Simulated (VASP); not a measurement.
# ZrS (Fm-3m) in VASP: notebook

The runs below take ZrS through vibrations by perturbation theory, with LDA.

Everything below comes from runs of VASP 6.6.1. Logs are shortened: lines on timing, memory, paths and dates and some standing lists are left out, and cuts for length are marked.

## 1. The cell of the first run

It takes space group Fm-3m (No. 225, cubic). Conventional cell: a = 5.102 Å, b = 5.102 Å, c = 5.102 Å, α = 90.00°, β = 90.00°, γ = 90.00°. Within 3.4 Å of Zr (site symmetry m-3m) lie 6 S at 2.55 Å. S (site symmetry m-3m) has 6 Zr at 2.55 Å within 3.4 Å.

## 2. Vibrations by perturbation theory, LDA (phonons at volume x 0.98)

INCAR reads:

```
SYSTEM = ZrS
  PREC = Accurate
  ENCUT = 520
  EDIFF = 1E-8
  ISMEAR = -1
  SIGMA = 0.15
  LREAL = .False.
  LASPH = .True.
  NELM = 100
  ALGO = Normal
  ISIF = 2
  LWAVE = .False.
  LCHARG = .False.
  GGA = CA
  IBRION = 8
  NSW = 1
```

KPOINTS reads:

```
regular mesh
0
Gamma
  14 14 14
  0 0 0
```

POSCAR reads:

```
ZrS
1.0
    0.0000000000      2.5509933667      2.5509933667
    2.5509933667      0.0000000000      2.5509933667
    2.5509933667      2.5509933667      0.0000000000
Zr S
1 1
Direct
    0.0000000000      0.0000000000      0.0000000000
    0.5000000000      0.5000000000      0.5000000000
```

Potentials or basis: VASP PAW LDA potentials, release 64 (Zr_sv, S).

Command:

```sh
> cat potpaw_LDA.64/Zr_sv/POTCAR potpaw_LDA.64/S/POTCAR > POTCAR
> mpirun -np 1 vasp_std > vasp.out
```

OUTCAR:

```text
SYSTEM = ZrS
   PREC = Accurate
   ENCUT = 520
   EDIFF = 1E-8
   ISMEAR = -1
   LREAL = .False.
   LASPH = .True.
   NELM = 100
   ISIF = 2
   GGA = CA
   IBRION = 8
   NSW = 1

 ion  position               nearest neighbor table
   1  0.000  0.000  0.000-   2 2.55   2 2.55   2 2.55   2 2.55   2 2.55   2 2.55
   2  0.500  0.500  0.500-   1 2.55   1 2.55   1 2.55   1 2.55   1 2.55   1 2.55

  LATTYP: Found a face centered cubic cell.
 ALAT       =     5.1019867334

  Lattice vectors:

 A1 = (   0.0000000000,   2.5509933667,   2.5509933667)
 A2 = (   2.5509933667,   0.0000000000,   2.5509933667)
 A3 = (   2.5509933667,   2.5509933667,   0.0000000000)

Analysis of symmetry for initial positions (statically):
=====================================================================
 Subroutine PRICEL returns:
 Original cell was already a primitive cell.

 Routine SETGRP: Setting up the symmetry group for a
 face centered cubic supercell.

 Subroutine GETGRP returns: Found 48 space group operations
 (whereof 48 operations were pure point group operations)
 out of a pool of 48 trial point group operations.

The static configuration has the point symmetry O_h .

Analysis of symmetry for dynamics (positions and initial velocities):
=====================================================================
 Subroutine PRICEL returns:
 Original cell was already a primitive cell.

 Routine SETGRP: Setting up the symmetry group for a
 face centered cubic supercell.

 Subroutine GETGRP returns: Found 48 space group operations
 (whereof 48 operations were pure point group operations)
 out of a pool of 48 trial point group operations.

The dynamic configuration has the point symmetry O_h .

 Subroutine INISYM returns: Found 48 space group operations
 (whereof 48 operations are pure point group operations),
 and found     1 'primitive' translations

----------------------------------------------------------------------------------------

                                     Primitive cell

  volume of cell :      33.2015

  direct lattice vectors                    reciprocal lattice vectors
     0.000000000  2.550993367  2.550993367    -0.196002078  0.196002078  0.196002078
     2.550993367  0.000000000  2.550993367     0.196002078 -0.196002078  0.196002078
     2.550993367  2.550993367  0.000000000     0.196002078  0.196002078 -0.196002078

  length of vectors
     3.607649417  3.607649417  3.607649417     0.339485557  0.339485557  0.339485557

  position of ions in fractional coordinates (direct lattice)
     0.000000000  0.000000000  0.000000000
     0.500000000  0.500000000  0.500000000

  ion indices of the primitive-cell ions
   primitive index   ion index
                 1           1
                 2           2

----------------------------------------------------------------------------------------

 KPOINTS: regular mesh

Automatic generation of k-mesh.
 Grid dimensions read from file:
 generate k-points for:   14   14   14

 Generating k-lattice:

  Cartesian coordinates                     Fractional coordinates (reciprocal lattice)
    -0.014000148  0.014000148  0.014000148     0.071428571  0.000000000  0.000000000
     0.014000148 -0.014000148  0.014000148     0.000000000  0.071428571  0.000000000
     0.014000148  0.014000148 -0.014000148     0.000000000  0.000000000  0.071428571

  Length of vectors
     0.024248968  0.024248968  0.024248968

  Shift w.r.t. Gamma in fractional coordinates (k-lattice)
     0.000000000  0.000000000  0.000000000

 Subroutine IBZKPT returns following result:
 ===========================================

 Found    104 irreducible k-points:

 Following reciprocal coordinates:
            Coordinates               Weight
  0.000000  0.000000  0.000000      1.000000
  0.071429  0.000000  0.000000      8.000000
  0.142857  0.000000  0.000000      8.000000
  0.214286  0.000000  0.000000      8.000000
  0.285714  0.000000  0.000000      8.000000
  0.357143  0.000000  0.000000      8.000000
[... 16 lines left out ...]
  0.214286  0.142857  0.000000     24.000000
  0.285714  0.142857  0.000000     24.000000
 [... further k-points ...]
   k-points           NKPTS =    104   k-points in BZ     NKDIM =    104   number of bands    NBANDS=     13
[... 16 lines left out ...]
   NELM   =    100;   NELMIN=  2; NELMDL= -5     # of ELM steps
   EDIFF  = 0.1E-07   stopping-criterion for ELM
   LREAL  =      F    real-space projection
   EDIFFG = 0.1E-06   stopping-criterion for IOM
   NSW    =      1    number of steps for IOM
   IBRION =      8    ionic relax: 0-MD 1-quasi-New 2-CG
   NFREE  =      0    steps in history (QN), initial steepest desc. (CG)
   ISIF   =      2    stress and relaxation
   ISYM   =      2    0-nonsym 1-usesym 2-fastsym
   POTIM  = 0.5000    time-step for ionic-motion
   TEBEG  =    0.0;   TEEND  =   0.0 temperature during run
   PSTRESS=    0.0 pullay stress
   NELECT =      18.0000    total number of electrons
   NUPDOWN=      -1.0000    fix difference up-down
   EMIN   =  10.00;   EMAX   =-10.00  energy-range for DOS
   EFERMI =   0.00;   METHOD = LEGACY
   ISMEAR =    -1;   SIGMA  =   0.15  broadening in eV -4-tet -1-fermi 0-gaus
   EFERMI_NEDOS =   21; number of points for ismear=-14 and -15
   IALGO  =     38    algorithm
   IMIX   =      4    mixing-type and parameters
     AMIX     =   0.40;   BMIX     =  1.00
     AMIX_MAG =   1.60;   BMIX_MAG =  1.00
  volume/ion in A,a.u.               =      16.60       112.03
  Fermi-wavevector in a.u.,A,eV,Ry     =   1.334893  2.522581 24.244743  1.781938
  Thomas-Fermi vector in A             =   2.463639
   LORBIT       =      0    0 simple, 1 ext, 2 COOP (PROOUT), +10 PAW based schemes
   GGA     = CA    functional components
   LHFCALC =     F    Hartree Fock is set to
   AEXX    =    0.0000 exact exchange contribution
   IVDW    =     0    specifies the selected vdW correction
   LEPSILON=     F    determine dielectric tensor
   LRPA    =     F    only Hartree local field effects (RPA)
 non-spin polarized calculation
  energy-cutoff  :      520.00
  volume of cell :       33.20
 maximum number of plane-waves:       911
   NGX = 13   NGY = 13   NGZ = 13

--------------------------------------- Ionic step        1  -------------------------------------------

 number of electron      18.0000000 magnetization

 Free energy of the ion-electron system (eV)
  ---------------------------------------------------
  ext. energy  EPLUGINS =         0.00000000
  ---------------------------------------------------
  free energy    TOTEN  =       -17.19826437 eV

  energy without entropy =      -17.10708883  energy(sigma->0) =      -17.15267660

 E-fermi :  11.6095     XC(G=0): -11.9461

 val. band max:       11.6065913009   @ k =  -0.2857   0.0714   0.0000
 cond. band min:      11.6138772357   @ k =   0.2857   0.2143   0.0714
 fundamental gap:      0.0072859348
 Fermi energy:        11.6095300246

 k-point     1 :       0.0000    0.0000    0.0000
  band No.  band energies     occupation
      1     -37.8750      2.00000
      2     -15.9952      2.00000
      3     -15.9952      2.00000
      4     -15.9952      2.00000
      5      -4.5042      2.00000
      6       8.1317      2.00000
      7       8.1317      2.00000
      8       8.1317      2.00000
      9      10.0689      1.99993
     10      10.0689      1.99993
     11      10.0689      1.99993
     12      10.8321      1.98884
     13      10.8321      1.98884
[... 354 lines left out ...]
  band No.  band energies     occupation
      1     -37.8505      2.00000
      2     -16.2424      2.00000
      3     -16.0503      2.00000
      4     -16.0421      2.00000
      5      -3.6310      2.00000
      6       4.8822      2.00000
      7       6.4807      2.00000
      8       6.7584      2.00000
      9       9.7621      1.99999
     10      11.8483      0.33825
     11      12.3557      0.01373
     12      13.0692      0.00012
     13      14.2676      0.00000

 [... further k-points ...]

------------------------ aborting loop because EDIFF is reached ----------------------------------------

  FORCE on cell =-STRESS in cart. coord.  units (eV):
  Direction    XX          YY          ZZ          XY          YZ          ZX
  --------------------------------------------------------------------------------------
  -------------------------------------------------------------------------------------
  Total        0.7355124      0.7355124      0.7355124      0.0000000      0.0000000      0.0000000
  in kB       35.4929929     35.4929929     35.4929929      0.0000000      0.0000000      0.0000000
  external PRESSURE =      35.4929929 kB  Pullay stress =       0.0000000 kB

 VOLUME and BASIS-vectors are now :
 -----------------------------------------------------------------------------
  energy-cutoff  :      520.00
  volume of cell :       33.20
      direct lattice vectors                 reciprocal lattice vectors
     0.000000000  2.550993367  2.550993367    -0.196002078  0.196002078  0.196002078
     2.550993367  0.000000000  2.550993367     0.196002078 -0.196002078  0.196002078
     2.550993367  2.550993367  0.000000000     0.196002078  0.196002078 -0.196002078

 POSITION                                       TOTAL-FORCE (eV/Angst)
 -----------------------------------------------------------------------------------
      0.00000      0.00000      0.00000        -0.000000     -0.000000     -0.000000
      2.55099      2.55099      2.55099         0.000000      0.000000      0.000000
 -----------------------------------------------------------------------------------
    total drift:                                0.000000      0.000000      0.000000

  FREE ENERGIE OF THE ION-ELECTRON SYSTEM (eV)
  ---------------------------------------------------
  free  energy   TOTEN  =       -17.1982643718 eV

  energy  without entropy=      -17.1070888252  energy(sigma->0) =      -17.15267660

[... ionic steps 2 to 3 ...]

--------------------------------------- Ionic step        4  -------------------------------------------

------------------------ aborting loop because EDIFF is reached ----------------------------------------

[... ionic steps 5 to 6 ...]

--------------------------------------- Ionic step        7  -------------------------------------------

 Free energy of the ion-electron system (eV)
  ---------------------------------------------------
  ---------------------------------------------------
  free energy    TOTEN  =        -0.10539958 eV

  energy without entropy =       -0.10539959

------------------------ aborting loop because EDIFF is reached ----------------------------------------

 INTERNAL STRAIN TENSOR  FOR ION    2  DIRECTION 1   (eV/Angst):
 -----------------------------------------------------------------------------
     0.06347  0.00000 -0.00000
     0.00000 -0.03166  0.00000
    -0.00000  0.00000 -0.03166

 INTERNAL STRAIN TENSOR FOR ION    2 for displacements in x,y,z  (eV/Angst):
          X           Y           Z          XY          YZ          ZX
  --------------------------------------------------------------------------------
  x     0.00000     0.00000     0.00000     0.00000     0.00000     0.00000
  y     0.00000     0.00000     0.00000     0.00000     0.00000     0.00000
  z     0.00000     0.00000     0.00000     0.00000     0.00000     0.00000

 SECOND DERIVATIVES (NOT SYMMETRIZED)
 ------------------------------------
               1X          1Y          1Z          2X          2Y          2Z
  1X    -7.372709    0.000000    0.000000    7.372709    0.000000    0.000000
  1Y     0.000000   -7.372709    0.000000    0.000000    7.372709    0.000000
  1Z     0.000000    0.000000   -7.372709    0.000000    0.000000    7.372709
  2X     7.253610    0.000000    0.000000   -7.253610    0.000000    0.000000
  2Y     0.000000    7.253610    0.000000    0.000000   -7.253610    0.000000
  2Z     0.000000    0.000000    7.253610    0.000000    0.000000   -7.253610

 Eigenvectors and eigenvalues of the dynamical matrix
 ----------------------------------------------------

   1 f  =    8.662494 THz    54.428053 2PiTHz  288.949689 cm-1    35.825179 meV
             X         Y         Z           dx          dy          dz
      0.000000  0.000000  0.000000    -0.513068    0.000000    0.000000
      2.550993  2.550993  2.550993     0.858348   -0.000000    0.000000
[... 21 lines left out ...]
   6 f/i=    0.031064 THz     0.195181 2PiTHz    1.036185 cm-1     0.128470 meV
             X         Y         Z           dx          dy          dz
      0.000000  0.000000  0.000000    -0.801057    0.308333   -0.000000
      2.550993  2.550993  2.550993    -0.478822    0.184303    0.000000

--------------------------------------------------------------------------------------------------------

 ELASTIC MODULI CONTR FROM IONIC RELAXATION (kBar)
 Direction    XX          YY          ZZ          XY          YZ          ZX
 --------------------------------------------------------------------------------
 XX           0.0000      0.0000      0.0000      0.0000      0.0000      0.0000
 YY           0.0000      0.0000      0.0000      0.0000      0.0000      0.0000
 ZZ           0.0000      0.0000      0.0000      0.0000      0.0000      0.0000
 XY           0.0000      0.0000      0.0000      0.0000      0.0000      0.0000
 YZ           0.0000      0.0000      0.0000      0.0000      0.0000      0.0000
 ZX           0.0000      0.0000      0.0000      0.0000      0.0000      0.0000
 --------------------------------------------------------------------------------
```

Wall time 8.8 min (1 thread of Intel Xeon Platinum 8259CL at 2.50GHz (Skylake/Cascade Lake), shared host); peak memory 0.38 GiB.

What came out:

* Highest phonon frequency at Γ, LO-TO splitting left out: 289 cm⁻¹

Phonon frequencies in cm⁻¹ (negative: imaginary):
```
              q point           frequencies
(0.000, 0.000, 0.000)  -1 -1 -1 289 289 289
```

Caveat: the cell differs from its parent crystal (phonons at volume x 0.98); the cell wasn't relaxed at this level first, which shifts response properties.

## 3. Vibrations by perturbation theory, LDA

This run uses another cell than the first one, of 16.94 Å³/atom, 1.020 times its volume.

INCAR reads:

```
PREC = Accurate
ENCUT = 520
EDIFF = 1E-8
ISMEAR = -1
SIGMA = 0.15
LREAL = F
LASPH = T
NELM = 100
ALGO = Normal
ISIF = 2
LWAVE = F
LCHARG = F
GGA = CA
NBANDS = 16
IBRION = 8
NSW = 1
```

KPOINTS reads:

```
regular mesh
0
Gamma
  14 14 14
```

POSCAR reads:

```
ZrS
1.0
    0.0000000000      2.5682303312      2.5682303312
    2.5682303312      0.0000000000      2.5682303312
    2.5682303312      2.5682303312      0.0000000000
Zr S
1 1
Direct
    0.0000000000      0.0000000000      0.0000000000
    0.5000000000      0.5000000000      0.5000000000
```

Potentials or basis: VASP PAW LDA potentials, release 64 (Zr_sv, S).

Command:

```sh
> cat potpaw_LDA.64/Zr_sv/POTCAR potpaw_LDA.64/S/POTCAR > POTCAR
> mpirun -np 1 vasp_std > vasp.out
```

OUTCAR:

```text
PREC = Accurate
   ENCUT = 520
   EDIFF = 1E-8
   ISMEAR = -1
   LREAL = F
   LASPH = T
   NELM = 100
   ISIF = 2
   GGA = CA
   IBRION = 8
   NSW = 1

 ion  position               nearest neighbor table
   1  0.000  0.000  0.000-   2 2.57   2 2.57   2 2.57   2 2.57   2 2.57   2 2.57
   2  0.500  0.500  0.500-   1 2.57   1 2.57   1 2.57   1 2.57   1 2.57   1 2.57

  LATTYP: Found a face centered cubic cell.
 ALAT       =     5.1364606624

  Lattice vectors:

 A1 = (   0.0000000000,   2.5682303312,   2.5682303312)
 A2 = (   2.5682303312,   0.0000000000,   2.5682303312)
 A3 = (   2.5682303312,   2.5682303312,   0.0000000000)

Analysis of symmetry for initial positions (statically):
=====================================================================
 Subroutine PRICEL returns:
 Original cell was already a primitive cell.

 Routine SETGRP: Setting up the symmetry group for a
 face centered cubic supercell.

 Subroutine GETGRP returns: Found 48 space group operations
[... 683 lines left out ...]
 -----------------------------------------------------------------------------
     0.05680  0.00000 -0.00000
    -0.00000 -0.02819 -0.00000
     0.00000 -0.00000 -0.02819

 INTERNAL STRAIN TENSOR FOR ION    2 for displacements in x,y,z  (eV/Angst):
          X           Y           Z          XY          YZ          ZX
  --------------------------------------------------------------------------------
  x     0.00000     0.00000     0.00000     0.00000     0.00000     0.00000
  y     0.00000     0.00000     0.00000     0.00000     0.00000     0.00000
  z     0.00000     0.00000     0.00000     0.00000     0.00000     0.00000

 SECOND DERIVATIVES (NOT SYMMETRIZED)
 ------------------------------------
               1X          1Y          1Z          2X          2Y          2Z
  1X    -6.490988    0.000000    0.000000    6.490988    0.000000    0.000000
  1Y     0.000000   -6.490988    0.000000    0.000000    6.490988    0.000000
  1Z     0.000000    0.000000   -6.490988    0.000000    0.000000    6.490988
  2X     6.487432    0.000000    0.000000   -6.487432    0.000000    0.000000
  2Y     0.000000    6.487432    0.000000    0.000000   -6.487432    0.000000
  2Z     0.000000    0.000000    6.487432    0.000000    0.000000   -6.487432

 Eigenvectors and eigenvalues of the dynamical matrix
 ----------------------------------------------------

   1 f  =    8.175326 THz    51.367087 2PiTHz  272.699517 cm-1    33.810416 meV
             X         Y         Z           dx          dy          dz
      0.000000  0.000000  0.000000    -0.510090   -0.000000   -0.000000
      2.568230  2.568230  2.568230     0.860121    0.000000   -0.000000
[... 21 lines left out ...]
   6 f/i=    0.000983 THz     0.006175 2PiTHz    0.032782 cm-1     0.004064 meV
             X         Y         Z           dx          dy          dz
      0.000000  0.000000  0.000000     0.048862    0.846098   -0.146765
      2.568230  2.568230  2.568230     0.028977    0.501773   -0.087038

--------------------------------------------------------------------------------------------------------

 ELASTIC MODULI CONTR FROM IONIC RELAXATION (kBar)
 Direction    XX          YY          ZZ          XY          YZ          ZX
 --------------------------------------------------------------------------------
 XX           0.0000      0.0000      0.0000      0.0000      0.0000      0.0000
 YY           0.0000      0.0000      0.0000      0.0000      0.0000      0.0000
 ZZ           0.0000      0.0000      0.0000      0.0000      0.0000      0.0000
 XY           0.0000      0.0000      0.0000      0.0000      0.0000      0.0000
 YZ           0.0000      0.0000      0.0000      0.0000      0.0000      0.0000
 ZX           0.0000      0.0000      0.0000      0.0000      0.0000      0.0000
 --------------------------------------------------------------------------------
```

Run time: 10 min. Hardware: 1 thread of Intel Xeon Platinum 8259CL at 2.50GHz (Skylake/Cascade Lake), shared host; peak memory 0.41 GiB.

What came out:

```yaml
Highest_phonon_frequency_at_Γ_LO-TO_splitting_left_out: 273 cm⁻¹
```

Phonon frequencies in cm⁻¹ (negative: imaginary):
```
              q point        frequencies
(0.000, 0.000, 0.000)  0 0 0 273 273 273
```

[end of part 1 of 3]

A second look at the settings:

There is a warning in the output of one of the VASP runs behind these results (ZrS, LDA, 14×14×14 mesh):

```
Your highest band is occupied at some k-points! Unless you are
performing a calculation for an insulator or semiconductor, without
unoccupied bands, you have included TOO FEW BANDS!! Please increase
the parameter NBANDS in file INCAR to ensure that the highest band
is unoccupied at all k-points. It is always recommended to include
a few unoccupied bands to accelerate the convergence of
molecular-dynamics runs (even for insulators or semiconductors),
since the presence of unoccupied bands improves wavefunction
prediction and helps to suppress 'band-crossings'.
```

With 13 bands the highest one wasn't always empty. A run without an empty band can't tell whether further states should be occupied, and if they should, its results are off.

The run was repeated with this line in the INCAR, and nothing else changed:

```
NBANDS = 19
```

The warning no longer appears.

|  | first run | second run |
| --- | --- | --- |
| lowest mode of the calculated cell (cm⁻¹) | -1 | 0 |
| highest mode of the calculated cell (cm⁻¹) | 289 | 288 |

A negative frequency stands for an imaginary one. Here the changes are small in absolute terms, which could only be known by checking.

Both runs used VASP 6.6.1, the later one in a build with local bug fixes. The second took 219 s on one core of an Intel Xeon 6975P-C, on a shared host.
